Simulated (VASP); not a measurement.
# SnTe in VASP: a series of runs, part 2 of 2

VASP 6.6.1.

## (3) Relaxation of cell and atoms, PBE

INCAR

```
ALGO = Normal ; EDIFF = 1E-7
EDIFFG = -0.002 ; ENCUT = 200
GGA = PE ; IBRION = 2
ISIF = 3 ; ISMEAR = 0
LASPH = T ; LCHARG = F
LREAL = F ; LWAVE = F
NELM = 60 ; NSW = 80
PREC = Accurate ; SIGMA = 0.02
```

KPOINTS

```
k-points
0
Gamma
  8 8 8
```

POSCAR

```
SnTe                                    
1.0
    0.0000000000      3.0928709543      3.0928709543
    3.0928709543     -0.0000000000      3.0928709543
    3.0928709543      3.0928709543      0.0000000000
  Sn              Te            
     1     1
Direct
     0.0000000000000000    0.0000000000000000    1.0000000000000000
     0.5000000000000000    0.5000000000000000    0.5000000000000000
```

Potentials or basis: VASP PAW PBE potentials, recommended.

Command:

```
cat potpaw_PBE.64/Sn_d/POTCAR potpaw_PBE.64/Te/POTCAR > POTCAR
mpirun -np 1 vasp_std > vasp.out
```

OUTCAR:

```text
EDIFF = 1E-7
   EDIFFG = -0.002
   ENCUT = 200
   GGA = PE
   IBRION = 2
   ISIF = 3
   ISMEAR = 0
   LASPH = T
   LREAL = F
   NELM = 60
   NSW = 80
   PREC = Accurate

 ion  position               nearest neighbor table
   1  0.000  0.000  0.000-   2 3.09   2 3.09   2 3.09   2 3.09   2 3.09   2 3.09
   2  0.500  0.500  0.500-   1 3.09   1 3.09   1 3.09   1 3.09   1 3.09   1 3.09

  LATTYP: Found a face centered cubic cell.
 ALAT       =     6.1857419086

  Lattice vectors:

 A1 = (   0.0000000000,   3.0928709543,   3.0928709543)
 A2 = (   3.0928709543,   0.0000000000,   3.0928709543)
 A3 = (   3.0928709543,   3.0928709543,   0.0000000000)

Analysis of symmetry for initial positions (statically):
=====================================================================
 Subroutine PRICEL returns:
 Original cell was already a primitive cell.

 Routine SETGRP: Setting up the symmetry group for a
 face centered cubic supercell.

 Subroutine GETGRP returns: Found 48 space group operations
 (whereof 48 operations were pure point group operations)
 out of a pool of 48 trial point group operations.

The static configuration has the point symmetry O_h .

Analysis of symmetry for dynamics (positions and initial velocities):
=====================================================================
 Subroutine PRICEL returns:
 Original cell was already a primitive cell.

 Routine SETGRP: Setting up the symmetry group for a
 face centered cubic supercell.

 Subroutine GETGRP returns: Found 48 space group operations
 (whereof 48 operations were pure point group operations)
 out of a pool of 48 trial point group operations.

The dynamic configuration has the point symmetry O_h .

 Subroutine INISYM returns: Found 48 space group operations
 (whereof 48 operations are pure point group operations),
 and found     1 'primitive' translations

----------------------------------------------------------------------------------------

                                     Primitive cell

  volume of cell :      59.1719

  direct lattice vectors                    reciprocal lattice vectors
     0.000000000  3.092870954  3.092870954    -0.161662096  0.161662096  0.161662096
     3.092870954  0.000000000  3.092870954     0.161662096 -0.161662096  0.161662096
     3.092870954  3.092870954  0.000000000     0.161662096  0.161662096 -0.161662096

  length of vectors
     4.373980050  4.373980050  4.373980050     0.280006963  0.280006963  0.280006963

  position of ions in fractional coordinates (direct lattice)
     0.000000000  0.000000000  0.000000000
     0.500000000  0.500000000  0.500000000

  ion indices of the primitive-cell ions
   primitive index   ion index
                 1           1
[... 107 lines left out ...]
  energy-cutoff  :      200.00
  volume of cell :       59.17
 maximum number of plane-waves:       392
   NGX =  9   NGY =  9   NGZ =  9

--------------------------------------- Ionic step        1  -------------------------------------------

 number of electron      20.0000092 magnetization

 Free energy of the ion-electron system (eV)
  ---------------------------------------------------
  [two terms that belong to the potentials are left out]
  Ewald energy   TEWEN  =     -1451.16980620
  -Hartree energ DENC   =      -607.78762080
  -exchange      EXHF   =         0.00000000
  -V(xc)+E(xc)   XCENC  =        29.09287791
  PAW double counting   =      2341.14090761    -2340.06027627
  entropy T*S    EENTRO =        -0.00000000
[... 1 line left out ...]
  Solvation  Ediel_sol  =         0.00000000
  ext. energy  EPLUGINS =         0.00000000
  ---------------------------------------------------
  free energy    TOTEN  =        -7.35848263 eV

  energy without entropy =       -7.35848263  energy(sigma->0) =       -7.35848263

------------------------ aborting loop because EDIFF is reached ----------------------------------------

  FORCE on cell =-STRESS in cart. coord.  units (eV):
  Direction    XX          YY          ZZ          XY          YZ          ZX
  --------------------------------------------------------------------------------------
  [the row that belongs to the potentials is left out]
  Ewald    -483.72340  -483.72340  -483.72340     0.00000    -0.00000    -0.00000
  Hartree   202.59594   202.59594   202.59594     0.00000     0.00000     0.00000
  E(xc)     -94.45124   -94.45124   -94.45124     0.00002     0.00002     0.00002
  Local    -132.99977  -132.99977  -132.99977     0.00010     0.00010     0.00010
  n-local   180.18259   181.94999   180.41770    -0.16804    -1.13497     0.70247
  augment   151.21927   151.21927   151.21927     0.00001     0.00001     0.00001
  Kinetic   147.46044   150.77082   142.46627     4.87713    -3.24868     2.08966
  Fock        0.00000     0.00000     0.00000     0.00000     0.00000     0.00000
  -------------------------------------------------------------------------------------
  Total       -1.1102024     -1.1102024     -1.1102024      0.0000000      0.0000000      0.0000000
[... 25 lines left out ...]
--------------------------------------- Ionic step        2  -------------------------------------------

 number of electron      19.9999997 magnetization

 E-fermi :   8.8344     XC(G=0): -10.1244

 val. band max:        8.7430593914   @ k =  -0.2500   0.1250   0.0000
 cond. band min:       8.9196294134   @ k =   0.5000   0.0000   0.0000
[... 1 line left out ...]
 Fermi energy:         8.8343590983

[... 408 lines left out ...]
 [... further k-points ...]

------------------------ aborting loop because EDIFF is reached ----------------------------------------

  FORCE on cell =-STRESS in cart. coord.  units (eV):
  Direction    XX          YY          ZZ          XY          YZ          ZX
  --------------------------------------------------------------------------------------
  [the row that belongs to the potentials is left out]
  Ewald    -497.03374  -497.03374  -497.03374     0.00000     0.00000     0.00000
  Hartree   196.24447   196.24447   196.24447     0.00000     0.00000     0.00000
  E(xc)     -94.85975   -94.85975   -94.85975     0.00001     0.00001     0.00001
  Local    -116.27030  -116.27030  -116.27030     0.00011     0.00011     0.00011
  n-local   183.52771   185.30529   184.49457    -0.24034    -1.45522     0.90351
  augment   151.29128   151.29128   151.29128    -0.00002    -0.00002    -0.00002
  Kinetic   148.43578   151.71383   142.80130     5.65332    -3.61335     2.30765
  Fock        0.00000     0.00000     0.00000     0.00000     0.00000     0.00000
  -------------------------------------------------------------------------------------
[... 71 lines left out ...]
--------------------------------------- Ionic step        4  -------------------------------------------

 number of electron      20.0000103 magnetization

 Free energy of the ion-electron system (eV)
  ---------------------------------------------------
  [two terms that belong to the potentials are left out]
  Ewald energy   TEWEN  =     -1463.19939759
  -Hartree energ DENC   =      -602.02885209
  -exchange      EXHF   =         0.00000000
  -V(xc)+E(xc)   XCENC  =        29.22146931
  PAW double counting   =      2376.53080722    -2375.74341853
  entropy T*S    EENTRO =        -0.00000000
[... 1 line left out ...]
  Solvation  Ediel_sol  =         0.00000000
  ext. energy  EPLUGINS =         0.00000000
  ---------------------------------------------------
  free energy    TOTEN  =        -7.37211535 eV

  energy without entropy =       -7.37211535  energy(sigma->0) =       -7.37211535

 E-fermi :   8.0618     XC(G=0):  -9.8603

 val. band max:        7.9664599062   @ k =   0.5000   0.0000   0.0000
 cond. band min:       8.2377843780   @ k =   0.5000   0.0000   0.0000
[... 1 line left out ...]
 Fermi energy:         8.0617991879

[... 408 lines left out ...]
 [... further k-points ...]

------------------------ aborting loop because EDIFF is reached ----------------------------------------

  FORCE on cell =-STRESS in cart. coord.  units (eV):
  Direction    XX          YY          ZZ          XY          YZ          ZX
  --------------------------------------------------------------------------------------
  [the row that belongs to the potentials is left out]
  Ewald    -487.73326  -487.73326  -487.73326     0.00000     0.00000    -0.00000
  Hartree   200.67610   200.67610   200.67610     0.00000     0.00000     0.00000
  E(xc)     -94.57233   -94.57233   -94.57233     0.00002     0.00002     0.00002
  Local    -127.88556  -127.88556  -127.88556     0.00010     0.00010     0.00010
  n-local   181.25831   183.02792   181.68745    -0.18492    -1.23085     0.76247
  augment   151.24427   151.24427   151.24427     0.00001     0.00001     0.00001
  Kinetic   147.69321   150.99669   142.51605     5.10174    -3.36004     2.15700
  Fock        0.00000     0.00000     0.00000     0.00000     0.00000     0.00000
  -------------------------------------------------------------------------------------
[... 20 lines left out ...]
  FREE ENERGIE OF THE ION-ELECTRON SYSTEM (eV)
  ---------------------------------------------------
  free  energy   TOTEN  =        -7.3721153535 eV

  energy  without entropy=       -7.3721153535  energy(sigma->0) =       -7.37211535

 reached required accuracy - stopping structural energy minimisation
```

OSZICAR:

```text
N       E                     dE             d eps       ncg     rms          rms(c)
DAV:   1     0.777369539873E+02    0.77737E+02   -0.64892E+03   848   0.827E+02
DAV:   2    -0.366176158947E+01   -0.81399E+02   -0.80190E+02   956   0.221E+02
DAV:   3    -0.735181863935E+01   -0.36901E+01   -0.36869E+01  1004   0.530E+01
DAV:   4    -0.739732725826E+01   -0.45509E-01   -0.45507E-01   920   0.622E+00
[... 41 lines left out ...]
DAV:   2    -0.737211839870E+01    0.32581E-04   -0.43449E-05   962   0.903E-02    0.146E-02
DAV:   3    -0.737211343090E+01    0.49678E-05   -0.19528E-05  1016   0.584E-02    0.341E-03
DAV:   4    -0.737211422983E+01   -0.79892E-06   -0.38461E-07   812   0.468E-03    0.323E-03
DAV:   5    -0.737211530840E+01   -0.10786E-05   -0.61795E-08   406   0.218E-03    0.268E-04
DAV:   6    -0.737211535346E+01   -0.45065E-07   -0.11487E-08   406   0.144E-03
   4 F= -.73721154E+01 E0= -.73721154E+01  d E =-.136327E-01
```

Wall time 19 s (1 thread of Intel Xeon 6975P-C (Granite Rapids), shared host); peak memory 0.12 GiB.

Results:

```yaml
Free_energy: -7.3721 eV
Relaxed_volume: 28.86 Å³/atom
Relaxed_cell: a = 4.338 Å, b = 4.338 Å, c = 4.338 Å, α = 60.00°, β = 60.00°, γ = 60.00°
Space_group_after_relaxing: Fm-3m (No. 225)
Energy_gained_by_relaxing: 6.8 meV/atom
Ionic_steps: 4
Pressure_after_relaxing: 0.0 GPa
```

The path:
```
step  energy change (eV)  largest force (eV/Å)  pressure (GPa)  volume (Å³)
   1              0.0000                0.0000           -3.01        59.17
   2              0.0549                0.0000            7.00        54.54
   3             -0.0136                0.0000           -0.05        57.75
   4             -0.0136                0.0000            0.01        57.72
```

Final structure:
```
Sn Te
1.0
     0.00000    3.06744    3.06744
     3.06744    0.00000    3.06744
     3.06744    3.06744    0.00000
Sn Te
1 1
Direct
  0.00000 0.00000 0.00000
  0.50000 0.50000 0.50000
```

 PBE usually gives volumes a little too large and moduli too small.

A second look at the settings:

A setting needs another look in the VASP run above. ENCUT = 200 eV lies below the default cutoff (ENMAX) of the Sn_d potential. An incomplete basis shows most in the stress, where it acts as a false pressure (Pulay stress), and so also in a relaxed cell. The usual choice for stresses is about 1.3 times the largest ENMAX.

So the calculation was run again with this line in the INCAR, and nothing else changed:

```
ENCUT = 320
```

|  | first run | second run |
| --- | --- | --- |
| relaxed volume per atom (Å³) | 28.86 | 32.81 |
| relaxed length of the first cell vector (Å) | 4.338 | 4.527 |

With the change the relaxed volume per atom grows by 3.95 Å³ (14 %). As far as this setting goes, the second run's values are the better ones. But the second run ends far from its input cell, whose plane waves it kept, so it should be relaxed again from there. The other settings and the input cell are as before, and weren't tested.

Both runs used VASP 6.6.1, the later one in a build with local bug fixes that don't change this comparison. The second took 54 s on one core of an Intel Xeon Platinum 8375C, on a shared host.
